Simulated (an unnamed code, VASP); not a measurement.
# MoS2: VASP beside the unnamed code, part 2 of 2

One calculation is typed for both programs; each brings its own data sets. How far apart do they land? Of the first pair: The structure shown is the start of the unnamed-code relaxation below; VASP solves that cell, so the two are compared at the walk's first step.

VASP 6.6.1 and the unnamed code.

So far. Step 3 (VASP: single point, PBEsol, start cell, pair 1): The run ends at a pressure of 3.10 GPa, with forces up to 2.6 eV/Å.

## (6) VASP: single point, PBEsol, relaxed cell, pair 2

Level of this step: PBEsol, no spin polarisation; plane waves and PAW (Mo_sv, S) (VASP).

The same cell, functional, mesh and smearing now go to VASP, with its own data sets.

File INCAR:

```
SYSTEM = MoS2
PREC = Accurate
ENCUT = 400
EDIFF = 1E-06
NELM = 120
ISMEAR = 1
SIGMA = 0.2
LREAL = .FALSE.
ALGO = Normal
GGA = PS
NBANDS = 19
LASPH = .TRUE.
LORBIT = 11
LWAVE = .FALSE.
LCHARG = .FALSE.
ISIF = 2
LDIPOL = .TRUE.
IDIPOL = 3
DIPOL = 0.5 0.5 0.339
LVHAR = .TRUE.
GGA_COMPAT = .FALSE.
NELMDL = -8
KPAR = 2
```

File POSCAR:

```
MoS2
1.0
    3.1120395930      0.0000000000      0.0000000000
   -1.5560197965      2.6951053451      0.0000000000
    0.0000000000      0.0000000000     29.5040000000
Mo S
1 2
Direct
    0.0000000000      0.0000000000      0.3389370933
    0.3333333333      0.6666666667      0.3933825537
    0.6666666667      0.3333333333      0.2844916329
```

File KPOINTS:

```
Automatic mesh
0
Gamma
15 15 1
0 0 0
```

PAW data sets: Mo_sv and S (PBE family, release 64).

Started as:

```bash
$ mpirun -np 2 vasp_std
```

Some long numbers in the logs are rounded to 6 decimals here.

The log of the run:

```text
[banner, memory and clock lines left out]
running    2 mpi-ranks, on    1 nodes
[...]
[... a notice as in an earlier step ...]

 LDA part: xc-table for (Slater+PW92), standard interpolation
 POSCAR, INCAR and KPOINTS ok, starting setup
[...]
entering main loop
       N       E                     dE             d eps       ncg     rms          rms(c)
DAV:   1     0.132821626648E+03    0.13282E+03   -0.12064E+04  1458   0.852E+02
DAV:   2    -0.128931367824E+02   -0.14571E+03   -0.14278E+03  1451   0.201E+02
DAV:   3    -0.239372658925E+02   -0.11044E+02   -0.10961E+02  1408   0.519E+01
DAV:   4    -0.240791859374E+02   -0.14192E+00   -0.14021E+00  1419   0.639E+00
[...]
DAV:  24    -0.225672735557E+02   -0.22339E-05   -0.22651E-08   865   0.607E-04    0.240E-04
DAV:  25    -0.225672767969E+02   -0.32413E-05   -0.11240E-07   871   0.104E-03    0.204E-04
DAV:  26    -0.225672771556E+02   -0.35868E-06   -0.73141E-09   732   0.494E-04
   1 F= -.22567277E+02 E0= -.22566797E+02  d E =-.144149E-02
```

OUTCAR, selected parts (step 6):

```text
  Total       -0.0803463     -0.0803463     -0.0917122     -0.0000000      0.0000000     -0.0000000
  in kB       -0.5202053     -0.5202053     -0.5937939     -0.0000000      0.0000000     -0.0000000
  external PRESSURE =      -0.5447348 kB  Pullay stress =       0.0000000 kB

 POSITION                                       TOTAL-FORCE (eV/Angst)
 -----------------------------------------------------------------------------------
      0.00000      0.00000     10.00000        -0.000000      0.000000      0.000000
     -0.00000      1.79674     11.60636         0.000000      0.000000      0.006866
      1.55602      0.89837      8.39364         0.000000     -0.000000     -0.006866
 -----------------------------------------------------------------------------------
    total drift:                               -0.000000     -0.000000      0.000154

  FREE ENERGIE OF THE ION-ELECTRON SYSTEM (eV)
  ---------------------------------------------------
  free  energy   TOTEN  =       -22.5672771556 eV

  energy  without entropy=      -22.5658356653  energy(sigma->0) =      -22.56679666

[... 3 further parts left out ...]
[key lines of the parts left out:]
E-fermi :  -2.2947
```

The run ends at a pressure of -0.05 GPa, with forces up to 0.0069 eV/Å.

## (7) Differences

What differs besides the data sets and the points named for the pairs above, as far as they apply: the cutoff is 420 eV in the unnamed code and 400 eV in VASP. Total energies have different zeros and are not compared.

At this near-relaxed geometry the largest component of a force difference is 6 meV/Å. With vacuum in the cell, a pressure given here is an average over mostly empty space and none of the material.

## (8) the unnamed code: relaxation, PBEsol

The two programs are compared at the cell with which this relaxation starts, whose forces are those of its first step.

The structure compared here is the start of the unnamed-code relaxation; VASP solves that cell, so the two are compared at the walk's first step.

File input.yaml:

```yaml
crystal:
  lattice:
    - [3.1166831615, 0.0, 0.0]
    - [-1.5583415807, 2.6991267934, 0.0]
    - [0.0, 0.0, 29.504]
  atoms:
    - { symbol: Mo, position: [0.0, 0.0, 0.3389370933] }
    - { symbol: S, position: [0.3333333333, 0.6666666667, 0.3932328887] }
    - { symbol: S, position: [0.6666666667, 0.3333333333, 0.2846412978] }
  periodic: [true, true, false]
kpoints:
  mp_grid: { grid: [15, 15, 1] }
hamiltonian:
  xc: pbesol
  pseudopotentials: { kind: paw, paw: { folder: soft_1 }, xc_functional: pbe }
scf:
  occupations: { method: gaussian, width: 0.1 }
output:
  forces: true
  stress: true
  eigenvalues: true
  write_density: true
  write_potential: true
  elf: true
  volumetric_format: npy
relax:
  adjacent_minimum: "off"
  f_tol: 0.005
  max_steps: 80
  cell: { stress_2d_tol: 0.02 }
```

Started as:

```bash
$ dft run input.yaml --threads 4 --pin off --max-ram 16384MiB --backend cpu --events-out ev --progress --plain --runs-dir out
```

The log of the run:

```text
[...]
Crystal: 3 atoms, lattice volume = 248.197 Å³
Basis set: ecut = 420 eV, 4803 PW (Γ), exchange–correlation on 48×48×400 points (8 copies of the dense FFT grid, shifted against one another)
Bands: 17, of which v1, the nominal top of the filled ones, is band 13 counted from 1 (12 counted from 0)
Symmetry: 12 space group operations
[...]
k-points: 27 of 225
[...]
--- Relaxed structure (3 steps of the walk, 3 accepted, 1 SCFs on fresh bases) ---
[...]
cell:  # Å, volume = 247.4798 Å³
    - [3.112176, -2.882581979540107e-11, 0]
    - [-1.556088, 2.695223, 0]
    - [0, 0, 29.504]
  atoms:
    - { symbol: Mo, position: [0, 0, 0.338937] }
    - { symbol: S, position: [0.333333, 0.666667, 0.393388] }
    - { symbol: S, position: [0.666667, 0.333333, 0.284486] }
[key lines of the parts left out:]
SCF converged after 6 iterations
Free energy (F): -6669.323893 eV
Fermi energy:    -5.084607 eV
P = ½ c Tr σ = -0.0072 N/m
```

Elapsed: 9.8 s, on 4 threads of Arm Neoverse V2, shared host; peak memory 0.58 GiB.

## (9) VASP: single point, PBEsol, start cell, pair 3

The same cell, functional, mesh and smearing now go to VASP, with its own data sets.

Changes to INCAR since step 6:

```diff
@@ -5,4 +5,4 @@
 NELM = 120
-ISMEAR = 1
-SIGMA = 0.2
+ISMEAR = 0
+SIGMA = 0.1
 LREAL = .FALSE.
```

File POSCAR:

```
MoS2
1.0
    3.1166830000      0.0000000000      0.0000000000
   -1.5583420000      2.6991270000      0.0000000000
    0.0000000000      0.0000000000     29.5040000000
Mo S
1 2
Direct
    0.0000000000      0.0000000000      0.3389370933
    0.3333334403      0.6666666667      0.3932328837
    0.6666668806      0.3333333333      0.2846413029
```

KPOINTS is that of step 6.

Started as:

```bash
$ mpirun -np 2 vasp_std
```

The log of the run:

```text
[... set-up lines as in an earlier step ...]
 entering main loop
       N       E                     dE             d eps       ncg     rms          rms(c)
DAV:   1     0.131602237342E+03    0.13160E+03   -0.11961E+04  1458   0.846E+02
DAV:   2    -0.131974345369E+02   -0.14480E+03   -0.14208E+03  1467   0.203E+02
DAV:   3    -0.239462825358E+02   -0.10749E+02   -0.10670E+02  1410   0.514E+01
DAV:   4    -0.240888395707E+02   -0.14256E+00   -0.14037E+00  1398   0.645E+00
[...]
DAV:  24    -0.225707356658E+02   -0.14775E-05   -0.19623E-08   854   0.628E-04    0.369E-04
DAV:  25    -0.225707398591E+02   -0.41932E-05   -0.13439E-07   862   0.100E-03    0.210E-04
DAV:  26    -0.225707403477E+02   -0.48868E-06   -0.83630E-09   744   0.480E-04
   1 F= -.22570740E+02 E0= -.22566263E+02  d E =-.895433E-02
```

Hardware: 2 MPI ranks of Intel Xeon Platinum 8375C at 2.90GHz (Ice Lake), shared host.

OUTCAR, selected parts (step 9):

```text
  Total       -0.0935770     -0.0935770      0.0020030      0.0000000      0.0000000      0.0000000
  in kB       -0.6040639     -0.6040640      0.0129296      0.0000001      0.0000000      0.0000000
  external PRESSURE =      -0.3983994 kB  Pullay stress =       0.0000000 kB

 POSITION                                       TOTAL-FORCE (eV/Angst)
 -----------------------------------------------------------------------------------
      0.00000      0.00000     10.00000        -0.000000      0.000000      0.000000
     -0.00000      1.79942     11.60194         0.000000      0.000000      0.036236
      1.55834      0.89971      8.39806         0.000000      0.000000     -0.036236
 -----------------------------------------------------------------------------------
    total drift:                               -0.000487     -0.000000      0.000168

  FREE ENERGIE OF THE ION-ELECTRON SYSTEM (eV)
  ---------------------------------------------------
  free  energy   TOTEN  =       -22.5707403477 eV

  energy  without entropy=      -22.5617860130  energy(sigma->0) =      -22.56626318

[... 1 part as in an earlier step ...]

[... 2 further parts left out ...]
[key lines of the parts left out:]
E-fermi :  -2.3066
```

The run ends at a pressure of -0.04 GPa, with forces up to 0.036 eV/Å.

## (10) Comparison

At this near-relaxed geometry the largest component of a force difference is 6 meV/Å. With vacuum in the cell, a pressure given here is an average over mostly empty space and none of the material.

## (11) Summary of results

```
r.m.s. force difference (single point, PBEsol, start cell, pair 1)   : 0.20 % of the r.m.s. force
r.m.s. force difference (single point, PBEsol, relaxed cell, pair 2) : 2.9 meV/Å
r.m.s. force difference (single point, PBEsol, start cell, pair 3)   : 2.9 meV/Å
```

What this shows: The r.m.s. force difference is 2.9 meV/Å (single point, PBEsol, relaxed cell, pair 2), within the 12 meV/Å picked in this series as the mark of a large difference. 4 further runs of this series are not shown here. How closely two codes agree says nothing of how well the functional describes the real material.

[Lines on the potential files, build, host, timing and source positions are cut from VASP's logs without a mark.]

[Logs are printed without paths, hosts, clocks, repeated set-up lines and the standing remarks that a program may print on its own settings, such as how far it seeks lower states.]

[Hosts, paths, dates, database ids (printed as entryN), source tags and the programs' standing remarks are cut or masked in the printed files.]
